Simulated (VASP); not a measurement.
# K2MnS2: input slips in a magnetic run and what they do, part 2 of 2

Some runs on the magnet K2MnS2 get a fault in the input on purpose. Which of them show, and how? The starting structure is a measured crystal structure from the Crystallography Open Database. The reference starts from antiferromagnetic moments, in one pattern that fits into this cell.

VASP 6.6.1.

Results so far: reference 4.00 μB on Mn; a total moment fixed by a leftover tag 3.31 μB on Mn.

### 4. Run with starting moments of zero

Level of this step: PBEsol, zero-moment start; plane waves and PAW (Mn_pv, K_sv, S) (VASP).

A slip made on purpose: starting moments of zero. Against step 2 the input has MAGMOM = 0 0 0 0 0 0 0 0 0 0 (also changed: NELM).

Input file INCAR:

```
SYSTEM = K2MnS2
PREC = Accurate
ENCUT = 400
EDIFF = 1E-06
NELM = 60
ISMEAR = 1
SIGMA = 0.15
LREAL = .FALSE.
ALGO = Normal
GGA = PS
NBANDS = 58
ISPIN = 2
MAGMOM = 0 0 0 0 0 0 0 0 0 0
LMAXMIX = 4
LORBIT = 11
LWAVE = .FALSE.
LCHARG = .FALSE.
KPAR = 8
```

Input file POSCAR:

```
K2MnS2
1.0
   -3.4660000000      6.3180000000      3.0895000000
    3.4660000000     -6.3180000000      3.0895000000
    3.4660000000      6.3180000000     -3.0895000000
Mn K S
2 4 4
Direct
    0.7500000000      0.7500000000      0.0000000000
    0.2500000000      0.2500000000      0.0000000000
    0.6478000000      0.1550000000      0.8028000000
    0.3522000000      0.8450000000      0.1972000000
    0.8522000000      0.6550000000      0.5072000000
    0.1478000000      0.3450000000      0.4928000000
    0.3965000000      0.3047000000      0.7012000000
    0.6035000000      0.6953000000      0.2988000000
    0.1035000000      0.8047000000      0.9082000000
    0.8965000000      0.1953000000      0.0918000000
```

Input file KPOINTS:

```
Automatic mesh
0
Gamma
6 6 6
0 0 0
```

Potentials, in the order of the species: Mn_pv, K_sv and S (PBE family, release 64).

Command:

```console
> mpirun -np 8 vasp_std
```

Output:

```text
[... set-up lines as in an earlier step ...]
 entering main loop
       N       E                     dE             d eps       ncg     rms          rms(c)
DAV:   1     0.660728097823E+03    0.66073E+03   -0.37238E+04 11936   0.115E+03
DAV:   2     0.107121615481E+02   -0.65002E+03   -0.62301E+03 11788   0.349E+02
DAV:   3    -0.501980285760E+02   -0.60910E+02   -0.60186E+02 15928   0.992E+01
DAV:   4    -0.523367801417E+02   -0.21388E+01   -0.21216E+01 14408   0.170E+01
[...]
DAV:  22    -0.471444064970E+02   -0.10020E-03   -0.19274E-05 11312   0.301E-02    0.823E-03
DAV:  23    -0.471444122277E+02   -0.57307E-05   -0.42552E-06  9414   0.995E-03    0.387E-03
DAV:  24    -0.471444122213E+02    0.63737E-08   -0.95001E-07  7790   0.445E-03
   1 F= -.47144412E+02 E0= -.47139998E+02  d E =-.132420E-01  mag=    -0.0001
```

It took 6.2 min on 8 MPI ranks of AMD EPYC 7R43, shared host; peak memory 7.7 GiB.

Parts of OUTCAR (step 4):

```text
  Total       -9.8627972     -9.2817114    -17.3207415      0.0000000      0.0000000      0.0000000
  in kB      -58.3921297    -54.9518442   -102.5464646      0.0000000      0.0000000      0.0000000
  external PRESSURE =     -71.9634795 kB  Pullay stress =       0.0000000 kB

 POSITION                                       TOTAL-FORCE (eV/Angst)
 -----------------------------------------------------------------------------------
      0.00000      0.00000      4.63425         0.000000     -0.000000     -0.000000
      0.00000      0.00000      1.54475         0.000000     -0.000000     -0.000000
      1.07446      8.18560      0.00000         0.117624     -0.112396     -0.000000
      2.39154     -1.86760      3.08950        -0.117624      0.112396     -0.000000
      1.07446      4.45040      3.08950         0.117624      0.112396     -0.000000
      2.39154      1.86760     -0.00000        -0.117624     -0.112396     -0.000000
      2.11218      5.01017     -0.00000         1.491854      1.443019     -0.000000
      1.35382      1.30783      3.08950        -1.491854     -1.443019      0.000000
      5.57818      1.30783     -0.00000         1.491854     -1.443019     -0.000000
     -2.11218      5.01017      3.08950        -1.491854      1.443019     -0.000000
 -----------------------------------------------------------------------------------
    total drift:                                0.000000     -0.000000      0.000000

  FREE ENERGIE OF THE ION-ELECTRON SYSTEM (eV)
  ---------------------------------------------------
  free  energy   TOTEN  =       -47.1444122213 eV

  energy  without entropy=      -47.1311702063  energy(sigma->0) =      -47.13999822

 magnetization (x)
# of ion       s       p       d       tot
------------------------------------------
    1        0.000   0.000   0.000   0.000
    2        0.000   0.000   0.000   0.000
    3        0.000   0.000   0.000   0.000
    4        0.000   0.000   0.000   0.000
    5        0.000   0.000   0.000   0.000
    6        0.000   0.000   0.000   0.000
    7       -0.000   0.000   0.000   0.000
    8       -0.000   0.000   0.000   0.000
    9       -0.000   0.000   0.000   0.000
   10       -0.000   0.000   0.000   0.000
--------------------------------------------------
tot          0.000   0.000   0.000   0.000

[... 2 parts as in an earlier step ...]

[... 1 further part left out ...]
[key lines of the parts left out:]
E-fermi :   2.6129
```

Starting moments of zero: the moments inside the Mn spheres have a mean size of 0.00 μB, and the cell carries 0.00 μB, with no gap.

### 5. Run with too few electronic steps

A slip made on purpose: too few electronic steps. Against step 2 the input has NELM = 5.

Changes to INCAR since step 4:

```diff
@@ -4,3 +4,3 @@
 EDIFF = 1E-06
-NELM = 60
+NELM = 5
 ISMEAR = 1
@@ -12,3 +12,3 @@
 ISPIN = 2
-MAGMOM = 0 0 0 0 0 0 0 0 0 0
+MAGMOM = 4 -4 0 0 0 0 0 0 0 0
 LMAXMIX = 4
```

POSCAR is that of step 4.

KPOINTS is that of step 4.

Command:

```console
> mpirun -np 8 vasp_std
```

Output:

```text
[... set-up lines as in an earlier step ...]
 entering main loop
       N       E                     dE             d eps       ncg     rms          rms(c)
[... 4 cycles as in an earlier step ...]
DAV:   5    -0.557694115363E+02   -0.14057E+00   -0.14052E+00 18632   0.361E+00
 -----------------------------------------------------------------------------
|                                                                             |
|           W    W    AA    RRRRR   N    N  II  N    N   GGGG   !!!           |
|           W    W   A  A   R    R  NN   N  II  NN   N  G    G  !!!           |
|           W    W  A    A  R    R  N N  N  II  N N  N  G       !!!           |
|           W WW W  AAAAAA  RRRRR   N  N N  II  N  N N  G  GGG   !            |
|           WW  WW  A    A  R   R   N   NN  II  N   NN  G    G                |
|           W    W  A    A  R    R  N    N  II  N    N   GGGG   !!!           |
|                                                                             |
|     The electronic self-consistency was not achieved in the given           |
|     number of steps (NELM). The forces and other quantities evaluated       |
|     might not be reliable so examine the results carefully. If you find     |
|     spurious results, we suggest increasing NELM, if you were close to      |
|     convergence or switching to a different ALGO or adjusting the           |
|     density mixing parameters otherwise.                                    |
|                                                                             |
 -----------------------------------------------------------------------------

   1 F= -.55769412E+02 E0= -.55776052E+02  d E =0.199201E-01  mag=     0.0000
```

Run time: 95 s. Hardware: 8 MPI ranks; peak memory 7.1 GiB.

Parts of OUTCAR (step 5):

```text
  Total      -82.8446314    -87.3288806    -80.1095187      0.0000000      0.0000000      0.0000000
  in kB     -490.4769263   -517.0256684   -474.2838469      0.0000000      0.0000000      0.0000000
  external PRESSURE =    -493.9288139 kB  Pullay stress =       0.0000000 kB

 POSITION                                       TOTAL-FORCE (eV/Angst)
 -----------------------------------------------------------------------------------
      0.00000      0.00000      4.63425        -0.000000      0.000000      0.000000
      0.00000      0.00000      1.54475        -0.000000      0.000000      0.000000
      1.07446      8.18560      0.00000        -0.118142      0.068351     -0.000000
      2.39154     -1.86760      3.08950         0.118142     -0.068351      0.000000
      1.07446      4.45040      3.08950        -0.118142     -0.068351     -0.000000
      2.39154      1.86760     -0.00000         0.118142      0.068351      0.000000
      2.11218      5.01017     -0.00000         0.173337      0.344166      0.000000
      1.35382      1.30783      3.08950        -0.173337     -0.344166     -0.000000
      5.57818      1.30783     -0.00000         0.173337     -0.344166     -0.000000
     -2.11218      5.01017      3.08950        -0.173337      0.344166      0.000000
 -----------------------------------------------------------------------------------
    total drift:                                0.000000     -0.000000      0.000000

  FREE ENERGIE OF THE ION-ELECTRON SYSTEM (eV)
  ---------------------------------------------------
  free  energy   TOTEN  =       -55.7694115363 eV

  energy  without entropy=      -55.7893316214  energy(sigma->0) =      -55.77605156

 magnetization (x)
# of ion       s       p       d       tot
------------------------------------------
    1        0.020   0.034   3.706   3.759
    2       -0.020  -0.034  -3.706  -3.759
    3        0.000   0.000   0.000   0.000
    4        0.000   0.000   0.000   0.000
    5        0.000   0.000   0.000   0.000
    6        0.000   0.000   0.000   0.000
    7        0.000   0.000   0.000   0.000
    8        0.000   0.000   0.000   0.000
    9        0.000   0.000   0.000   0.000
   10        0.000   0.000   0.000   0.000
--------------------------------------------------
tot          0.000   0.000   0.000   0.000

[... 2 parts as in an earlier step ...]

[... 1 further part left out ...]
[key lines of the parts left out:]
E-fermi :   2.7058
```

The electronic loop didn't reach EDIFF within its 5 cycles (NELM).

### 6. Run with spin polarisation switched off

A slip made on purpose: spin polarisation switched off. Against step 2 the input has no ISPIN and no MAGMOM (also changed: NELM, NBANDS and LMAXMIX).

Input file INCAR:

```
SYSTEM = K2MnS2
PREC = Accurate
ENCUT = 400
EDIFF = 1E-06
NELM = 60
ISMEAR = 1
SIGMA = 0.15
LREAL = .FALSE.
ALGO = Normal
GGA = PS
NBANDS = 53
LORBIT = 11
LWAVE = .FALSE.
LCHARG = .FALSE.
KPAR = 8
```

POSCAR is that of step 5.

KPOINTS is that of step 5.

Command:

```console
> mpirun -np 8 vasp_std
```

Output:

```text
[... set-up lines as in an earlier step ...]
 entering main loop
       N       E                     dE             d eps       ncg     rms          rms(c)
DAV:   1     0.675986135768E+03    0.67599E+03   -0.37773E+04  5556   0.126E+03
DAV:   2     0.143315740850E+02   -0.66165E+03   -0.64221E+03  5546   0.373E+02
DAV:   3    -0.501329992033E+02   -0.64465E+02   -0.63742E+02  7387   0.108E+02
DAV:   4    -0.523168787247E+02   -0.21839E+01   -0.21648E+01  6136   0.181E+01
[...]
DAV:  15    -0.471444074901E+02   -0.37320E-04   -0.71625E-05  6000   0.265E-02    0.107E-02
DAV:  16    -0.471444118798E+02   -0.43897E-05   -0.74737E-06  5566   0.934E-03    0.592E-03
DAV:  17    -0.471444123493E+02   -0.46952E-06   -0.62003E-07  3176   0.325E-03
   1 F= -.47144412E+02 E0= -.47139990E+02  d E =-.132664E-01
```

It took 2.4 min on 8 MPI ranks; peak memory 4.9 GiB.

Parts of OUTCAR (step 6):

```text
  Total       -9.8509907     -9.2701069    -17.3077450      0.0000000      0.0000000      0.0000000
  in kB      -58.3222302    -54.8831401   -102.4695194      0.0000000      0.0000000      0.0000000
  external PRESSURE =     -71.8916299 kB  Pullay stress =       0.0000000 kB

 POSITION                                       TOTAL-FORCE (eV/Angst)
 -----------------------------------------------------------------------------------
      0.00000      0.00000      4.63425        -0.000000     -0.000000     -0.000000
      0.00000      0.00000      1.54475        -0.000000     -0.000000      0.000000
      1.07446      8.18560      0.00000         0.117698     -0.112465      0.000000
      2.39154     -1.86760      3.08950        -0.117698      0.112465     -0.000000
      1.07446      4.45040      3.08950         0.117698      0.112465     -0.000000
      2.39154      1.86760     -0.00000        -0.117698     -0.112465      0.000000
      2.11218      5.01017     -0.00000         1.491601      1.442788     -0.000000
      1.35382      1.30783      3.08950        -1.491601     -1.442788      0.000000
      5.57818      1.30783     -0.00000         1.491601     -1.442788     -0.000000
     -2.11218      5.01017      3.08950        -1.491601      1.442788      0.000000
 -----------------------------------------------------------------------------------
    total drift:                                0.000000     -0.000000      0.000000

  FREE ENERGIE OF THE ION-ELECTRON SYSTEM (eV)
  ---------------------------------------------------
  free  energy   TOTEN  =       -47.1444123493 eV

  energy  without entropy=      -47.1311459869  energy(sigma->0) =      -47.13999023

[... 1 part as in an earlier step ...]

[... 2 further parts left out ...]
[key lines of the parts left out:]
E-fermi :   2.6127
```

Without spin polarisation there are no moments by construction; the energy lies +423.2 meV an atom from the reference.

### 7. Run with a smearing far too wide

A slip made on purpose: a smearing far too wide. Against step 2 the input has ISMEAR = -1 and SIGMA = 0.8 (also changed: NELM).

Input file INCAR:

```
SYSTEM = K2MnS2
PREC = Accurate
ENCUT = 400
EDIFF = 1E-06
NELM = 60
ISMEAR = -1
SIGMA = 0.8
LREAL = .FALSE.
ALGO = Normal
GGA = PS
NBANDS = 58
ISPIN = 2
MAGMOM = 4 -4 0 0 0 0 0 0 0 0
LMAXMIX = 4
LORBIT = 11
LWAVE = .FALSE.
LCHARG = .FALSE.
KPAR = 8
```

POSCAR is that of step 6.

KPOINTS is that of step 6.

Command:

```console
> mpirun -np 8 vasp_std
```

Output:

```text
[... set-up lines as in an earlier step ...]
 entering main loop
       N       E                     dE             d eps       ncg     rms          rms(c)
DAV:   1     0.657311969884E+03    0.65731E+03   -0.37216E+04 11920   0.115E+03
DAV:   2     0.325497621189E+01   -0.65406E+03   -0.62811E+03 11880   0.349E+02
DAV:   3    -0.573471255251E+02   -0.60602E+02   -0.59762E+02 15880   0.994E+01
DAV:   4    -0.595142710147E+02   -0.21671E+01   -0.21377E+01 14000   0.170E+01
[...]
DAV:  22    -0.552326444092E+02   -0.16516E-04   -0.30156E-04 13504   0.539E-02    0.792E-03
DAV:  23    -0.552326497040E+02   -0.52948E-05   -0.55014E-05 11912   0.192E-02    0.564E-03
DAV:  24    -0.552326520477E+02   -0.23437E-05   -0.46420E-05 11880   0.208E-02    0.243E-03
 hard stop encountered!  aborting job ...
 [... a notice as in an earlier step ...]

 soft stop encountered!  aborting job ...
   1 F= -.55232652E+02 E0= -.48937240E+02  d E =-.125908E+02  mag=     0.0000
 deleting file STOPCAR
```

Run time: 7.1 min. Hardware: 8 MPI ranks; peak memory 7.6 GiB.

The run was stopped at its time limit.

### 8. Comparison

| run | ended | mean size of the moment on Mn (μB) | cell (μB) | gap on the mesh (eV) | core minutes |
| --- | --- | --- | --- | --- | --- |
| reference | converged | 4.0 | 0.0 | 2.02 | 44.9 |
| a total moment fixed by a leftover tag | converged | 3.31 | 0.0 | - | 44.3 |
| starting moments of zero | converged | 0.0 | 0.0 | none | 49.3 |
| too few electronic steps | not converged | - | - | - | 12.7 |
| spin polarisation switched off | converged | 0.0 | - | none | 19.1 |
| a smearing far too wide | cut off by time | - | - | - | 56.7 |

Core minutes are wall time times ranks of the run shown, on a shared host.

### 9. Outcome

| Item | Value |
| --- | --- |
| mean size of the moment on Mn, reference | 4.00 μB |
| mean size of the moment on Mn, a total moment fixed by a leftover tag | 3.31 μB |
| mean size of the moment on Mn, starting moments of zero | 0.00 μB |
| mean size of the moment on Mn, spin polarisation switched off | 0.00 μB |
| run with too few electronic steps | not converged |
| run with a smearing far too wide | cut off by time |

What this shows: The run with too few electronic steps didn't converge. The run with a smearing far too wide was cut off by time, so it gives no result to compare. Finished, but with signs in the output that stand out against the reference: a total moment fixed by a leftover tag, with the Mn moment changed from 4.00 to 3.31 μB and the energy by +210 meV an atom (signs: a stress that differs by up to 1.0 GPa, forces of up to 1.01 eV/Å and a total moment of 0.00 μB where the tag asks for 2); starting moments of zero, with the Mn moment changed from 4.00 to 0.00 μB and the energy by +423 meV an atom (signs: no moments, where the reference has up to 4.00 μB, a stress of up to 10.3 GPa and forces of up to 2.08 eV/Å); spin polarisation switched off, with the Mn moment changed from 4.00 to 0.00 μB and the energy by +423 meV an atom (signs: no moments, where the reference has up to 4.00 μB, a stress of up to 10.2 GPa and forces of up to 2.08 eV/Å). Further runs on this material are not shown.

### Rerun: a metal's smearing on a cell with a gap and LASPH was left off

The main run discussed here is from an earlier part, so its input isn't shown above.

The input of the single point of K2MnS2 at PBEsol with no LDAUU, MAGMOM = 4 -4 0 0 0 0 0 0 0 0, a 6×6×6 mesh, ENCUT = 400, ISMEAR = 1 and no NUPDOWN has Methfessel-Paxton smearing (ISMEAR = 1) with a width of 0.15 eV, which is meant for metals. Its occupations overshoot, going below zero and above one, so in a cell with a gap it can move charge between the band edges and put the Fermi level inside a band.

The input of the same run doesn't set LASPH, which is off by default. Inside the PAW spheres, exchange and correlation then miss part of what the density's non-spherical shape contributes. That usually matters most for d and f shells, such as those of Mn, and VASP doesn't warn of it.

The rerun has a narrow Gaussian smearing and turns LASPH on. Changes to INCAR:

```diff
-ISMEAR = 1
+ISMEAR = 0
-SIGMA = 0.15
+SIGMA = 0.01
+LASPH = .TRUE.
```

The runs side by side:

| run | ISMEAR | SIGMA (eV) | LASPH | gap (eV) | largest atomic moment (μB) | wall time |
| --- | --- | --- | --- | --- | --- | --- |
| first run | 1 | 0.15 | off | 2.019 | 3.997 | 5.6 min |
| the same again | 1 | 0.15 | off | 2.019 | 3.997 | 4.4 min |
| test | 0 | 0.02 | on | 2.019 | 3.995 | 5.1 min |
| rerun | 0 | 0.01 | on | 2.019 | 3.995 | 5.2 min |

The last step of the series changes these results by at most 0.001 eV and 0.001 μB, which is about how well the rerun is converged in these settings. The first run was on 8 MPI ranks of AMD EPYC 7R43 (Zen 3), shared host. The new runs used another build of VASP 6.6.1, on 8 MPI ranks of AMD EPYC (Zen 3) in a virtual machine, shared host.

Other runs of this study shared this setting, and were rerun too:

| run | quantity | first | rerun | wall time, on various hosts |
| --- | --- | --- | --- | --- |
| PBEsol single point, 4×4×4 mesh, ENCUT 400 eV | gap (eV) | 2.025 | 2.025 | 3.6 min (8 ranks) → 3.4 min (8 ranks) |
|  | largest atomic moment (μB) | 3.997 | 3.995 |  |
| PBEsol single point, 10×10×10 mesh, ENCUT 400 eV | largest atomic moment (μB) | 3.997 | 3.995 | 23 min (8 ranks) → 9.1 min (16 ranks) |
| PBEsol single point, 6×6×6 mesh, ENCUT 550 eV | gap (eV) | 2.020 | 2.020 | 7.2 min (8 ranks) → 5.6 min (8 ranks) |
|  | largest atomic moment (μB) | 3.997 | 3.995 |  |

The largest atomic moment goes from 3.997 to 3.995 μB (-0.1 %). The other numbers above are still those of the first settings.

[Lines on the potential files, build, host, timing and source positions are cut from VASP's logs without a mark.]

[Logs are printed without paths, hosts, clocks, repeated set-up lines and the standing remarks that a program may print on its own settings, such as how far it seeks lower states.]

[Hosts, paths, dates, database ids (printed as entryN), source tags and the programs' standing remarks are cut or masked in the printed files.]
